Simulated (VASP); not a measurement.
# Mn (P6_3/mmc) in VASP: relaxation of cell and atoms with PBE

Aim: the relaxation of cell and atoms of Mn with PBE.

Everything below comes from runs of VASP 6.6.1. Logs are shortened: lines on timing, memory, paths and dates and some standing lists are left out, and cuts for length are marked.

## 1. The cell of the first run

The structure is hexagonal, space group P6_3/mmc (No. 194). Conventional cell: a = 2.507 Å, b = 2.507 Å, c = 8.326 Å, α = 90.00°, β = 90.00°, γ = 120.00°. Mn (site symmetry 3m) has 10 Mn at 1.96 to 2.64 Å within 2.7 Å.

This isn't the form of Mn at room conditions, which is a 58-atom cubic cell.

## 2. Relaxation of cell and atoms, PBE

Input file INCAR:

```
  ALGO = Normal
  EDIFF = 1E-7
  EDIFFG = -0.01
  ENCUT = 500
  GGA = PE
  GGA_COMPAT = False
  IBRION = 2
  ISIF = 3
  ISMEAR = 0
  LASPH = True
  LCHARG = False
  LREAL = False
  LWAVE = False
  NELM = 120
  NELMIN = 4
  NSW = 80
  PREC = Accurate
  SIGMA = 0.1
```

Input file KPOINTS:

```
k-points
0
Gamma
  18 18 6
```

Input file POSCAR:

```
Mn
1.0
    2.5071124252      0.0000000000      0.0000000000
   -1.2535562126      2.1712230504      0.0000000000
    0.0000000000      0.0000000000      8.3262694980
Mn
4
Direct
    0.6666666667      0.3333333333      0.1325692709
    0.3333333333      0.6666666667      0.6325692709
    0.6666666667      0.3333333333      0.3674307291
    0.3333333333      0.6666666667      0.8674307291
```

Potentials or basis: VASP PAW PBE potentials, release 64 (Mn_pv).

Command:

```bash
cat potpaw_PBE.64/Mn_pv/POTCAR > POTCAR
mpirun -np 1 vasp_std > vasp.out
```

OUTCAR:

```text
EDIFF = 1E-7
   EDIFFG = -0.01
   ENCUT = 500
   GGA = PE
   IBRION = 2
   ISIF = 3
   ISMEAR = 0
   LASPH = True
   LREAL = False
   NELM = 120
   NELMIN = 4
   NSW = 80
   PREC = Accurate

 ion  position               nearest neighbor table
   1  0.667  0.333  0.133-   3 1.96   4 2.64   4 2.64   4 2.64
   2  0.333  0.667  0.633-   4 1.96   3 2.64   3 2.64   3 2.64
   3  0.667  0.333  0.367-   1 1.96   2 2.64   2 2.64   2 2.64
   4  0.333  0.667  0.867-   2 1.96   1 2.64   1 2.64   1 2.64

  LATTYP: Found a hexagonal cell.
 ALAT       =     2.5071124252
 C/A-ratio  =     3.3210594843

  Lattice vectors:

 A1 = (   2.5071124252,   0.0000000000,   0.0000000000)
 A2 = (  -1.2535562126,   2.1712230504,   0.0000000000)
 A3 = (   0.0000000000,   0.0000000000,   8.3262694980)

Analysis of symmetry for initial positions (statically):
=====================================================================
 Subroutine PRICEL returns:
 Original cell was already a primitive cell.

 Routine SETGRP: Setting up the symmetry group for a
 hexagonal supercell.

 Subroutine GETGRP returns: Found 24 space group operations
 (whereof 12 operations were pure point group operations)
 out of a pool of 24 trial point group operations.

The static configuration has the point symmetry D_3d.
 The point group associated with its full space group is D_6h.

Analysis of symmetry for dynamics (positions and initial velocities):
=====================================================================
 Subroutine PRICEL returns:
 Original cell was already a primitive cell.

 Routine SETGRP: Setting up the symmetry group for a
 hexagonal supercell.

 Subroutine GETGRP returns: Found 24 space group operations
 (whereof 12 operations were pure point group operations)
 out of a pool of 24 trial point group operations.

The dynamic configuration has the point symmetry D_3d.
 The point group associated with its full space group is D_6h.

 Subroutine INISYM returns: Found 24 space group operations
 (whereof 12 operations are pure point group operations),
 and found     1 'primitive' translations

----------------------------------------------------------------------------------------

                                     Primitive cell

  volume of cell :      45.3241

  direct lattice vectors                    reciprocal lattice vectors
     2.507112425  0.000000000  0.000000000     0.398865240  0.230284954  0.000000000
    -1.253556213  2.171223050  0.000000000     0.000000000  0.460569908  0.000000000
     0.000000000  0.000000000  8.326269498     0.000000000  0.000000000  0.120101806

  length of vectors
[... 94 lines left out ...]
   POTIM  = 0.5000    time-step for ionic-motion
   TEBEG  =    0.0;   TEEND  =   0.0 temperature during run
   PSTRESS=    0.0 pullay stress
   NELECT =      52.0000    total number of electrons
   NUPDOWN=      -1.0000    fix difference up-down
   EMIN   =  10.00;   EMAX   =-10.00  energy-range for DOS
   EFERMI =   0.00;   METHOD = LEGACY
   ISMEAR =     0;   SIGMA  =   0.10  broadening in eV -4-tet -1-fermi 0-gaus
   EFERMI_NEDOS =   21; number of points for ismear=-14 and -15
   IALGO  =     38    algorithm
   IMIX   =      4    mixing-type and parameters
     AMIX     =   0.40;   BMIX     =  1.00
     AMIX_MAG =   1.60;   BMIX_MAG =  1.00
  volume/ion in A,a.u.               =      11.33        76.47
  Fermi-wavevector in a.u.,A,eV,Ry     =   1.713825  3.238659 39.962961  2.937195
  Thomas-Fermi vector in A             =   2.791496
   LORBIT       =      0    0 simple, 1 ext, 2 COOP (PROOUT), +10 PAW based schemes
   GGA     = PE    functional components
   LHFCALC =     F    Hartree Fock is set to
   AEXX    =    0.0000 exact exchange contribution
   IVDW    =     0    specifies the selected vdW correction
   LEPSILON=     F    determine dielectric tensor
   LRPA    =     F    only Hartree local field effects (RPA)
 conjugate gradient relaxation of ions
 non-spin polarized calculation
 Gauss-broadening in eV      SIGMA  =   0.10
  energy-cutoff  :      500.00
  volume of cell :       45.32
 maximum number of plane-waves:      1176
   NGX =  9   NGY =  9   NGZ = 31

--------------------------------------- Ionic step        1  -------------------------------------------

 number of electron      51.9999898 magnetization

 Free energy of the ion-electron system (eV)
  ---------------------------------------------------
  ext. energy  EPLUGINS =         0.00000000
  ---------------------------------------------------
  free energy    TOTEN  =       -34.34424998 eV

  energy without entropy =      -34.31906668  energy(sigma->0) =      -34.33165833

------------------------ aborting loop because EDIFF is reached ----------------------------------------

  FORCE on cell =-STRESS in cart. coord.  units (eV):
  Direction    XX          YY          ZZ          XY          YZ          ZX
  --------------------------------------------------------------------------------------
  -------------------------------------------------------------------------------------
  Total       -0.1603448     -0.1603448      1.5179882     -0.0000000     -0.0000000      0.0000000
  in kB       -5.6680892     -5.6680892     53.6599494     -0.0000000     -0.0000000      0.0000000
  external PRESSURE =      14.1079237 kB  Pullay stress =       0.0000000 kB
[... 101 lines left out ...]
--------------------------------------- Ionic step        4  -------------------------------------------

 number of electron      51.9999994 magnetization

 E-fermi :  10.0038     XC(G=0): -13.6761

 val. band max:       10.0034516811   @ k =   0.1111   0.0556   0.3333
 cond. band min:      10.0076890856   @ k =   0.1111  -0.0000   0.1667
 fundamental gap:      0.0042374045
 Fermi energy:        10.0038347033

 k-point     1 :       0.0000    0.0000    0.0000
  band No.  band energies     occupation
      1     -38.8348      2.00000
      2     -38.6088      2.00000
      3     -37.7319      2.00000
      4     -37.7319      2.00000
      5     -37.7069      2.00000
      6     -37.7069      2.00000
[... 882 lines left out ...]
--------------------------------------- Ionic step        6  -------------------------------------------

 number of electron      51.9999989 magnetization

 Free energy of the ion-electron system (eV)
  ---------------------------------------------------
  ext. energy  EPLUGINS =         0.00000000
  ---------------------------------------------------
  free energy    TOTEN  =       -34.36247529 eV

  energy without entropy =      -34.33522054  energy(sigma->0) =      -34.34884792

 E-fermi :   9.9604     XC(G=0): -13.6561

 val. band max:        9.9582423533   @ k =   0.3333   0.2222   0.1667
 cond. band min:       9.9611918913   @ k =   0.1111  -0.0000   0.1667
 fundamental gap:      0.0029495380
 Fermi energy:         9.9603897466

 k-point     1 :       0.0000    0.0000    0.0000
  band No.  band energies     occupation
      1     -38.8772      2.00000
      2     -38.6493      2.00000
      3     -37.7825      2.00000
      4     -37.7825      2.00000
      5     -37.7569      2.00000
      6     -37.7569      2.00000
[... 838 lines left out ...]
  FREE ENERGIE OF THE ION-ELECTRON SYSTEM (eV)
  ---------------------------------------------------
  free  energy   TOTEN  =       -34.3624752939 eV

  energy  without entropy=      -34.3352205363  energy(sigma->0) =      -34.34884792

 reached required accuracy - stopping structural energy minimisation
```

Wall time 10 min (1 thread of Oxide Virtual Turin-like, shared host); peak memory 0.23 GiB.

Results:

```yaml
Free_energy: -34.3625 eV
Relaxed_volume: 11.29 Å³/atom
Relaxed_cell: a = 2.498 Å, b = 2.498 Å, c = 8.351 Å, α = 90.00°, β = 90.00°, γ = 120.00°
Space_group_after_relaxing_to_0.1_Å: P6_3/mmc (No. 194)
Energy_gained_by_relaxing: 4.6 meV/atom
Ionic_steps: 6
Pressure_after_relaxing: 0.0 GPa
Largest_force_after_relaxing: 0.004 eV/Å
```

Forces in eV/Å, atoms in the order of the input:
```
Mn   0.000  0.000 -0.004
Mn   0.000  0.000 -0.004
Mn   0.000  0.000  0.004
Mn   0.000  0.000  0.004
```

Step by step:
| step | energy change (eV) | largest force (eV/Å) | pressure (GPa) | volume (Å³) |
| --- | --- | --- | --- | --- |
| 1 | 0.0000 | 0.4648 | 1.41 | 45.32 |
| 2 | 0.0066 | 0.2111 | -5.15 | 45.98 |
| 3 | -0.0139 | 0.0883 | -1.72 | 45.60 |
| 4 | -0.0172 | 0.0426 | 0.93 | 44.99 |
| 5 | -0.0175 | 0.0521 | 0.33 | 45.12 |
| 6 | -0.0182 | 0.0039 | 0.00 | 45.14 |

Final structure:
```
CELL_PARAMETERS angstrom
2.49844 0.00000 0.00000
-1.24922 2.16371 0.00000
0.00000 0.00000 8.35074
ATOMIC_POSITIONS crystal
Mn 0.66667 0.33333 0.13032
Mn 0.33333 0.66667 0.63032
Mn 0.66667 0.33333 0.36968
Mn 0.33333 0.66667 0.86968
```

Caveat: the highest band isn't always empty, so the run may have too few bands; atoms lie so close that the PAW spheres overlap strongly, which falsifies energies and pressures; the run has no spin polarisation. Spin polarisation is off, so any magnetic state and its effect on volume and gap are missing.

Follow-up:

There is a warning in the output of the VASP run above:

```
Your highest band is occupied at some k-points! Unless you are
performing a calculation for an insulator or semiconductor, without
unoccupied bands, you have included TOO FEW BANDS!! Please increase
the parameter NBANDS in file INCAR to ensure that the highest band
is unoccupied at all k-points. It is always recommended to include
a few unoccupied bands to accelerate the convergence of
molecular-dynamics runs (even for insulators or semiconductors),
since the presence of unoccupied bands improves wavefunction
prediction and helps to suppress 'band-crossings'.
```

With 31 bands the highest one wasn't always empty. A run without an empty band can't tell whether further states should be occupied, and if they should, its results are off.

The run was repeated with this line in the INCAR, and nothing else changed:

```
NBANDS = 44
```

The warning no longer appears.

|  | first run | second run |
| --- | --- | --- |
| energy per atom, σ → 0 (eV) | -8.5872 | -8.5873 |
| relaxed volume per atom (Å³) | 11.29 | 11.29 |
| relaxed length of the first cell vector (Å) | 2.498 | 2.499 |
| relaxed length of the third cell vector (Å) | 8.351 | 8.350 |

Here the values hardly move, which could only be known by checking.

Both runs used VASP 6.6.1, the later one in a build with local bug fixes. The second took 5.9 min on one core of an Intel Xeon 6975P-C, on a shared host.
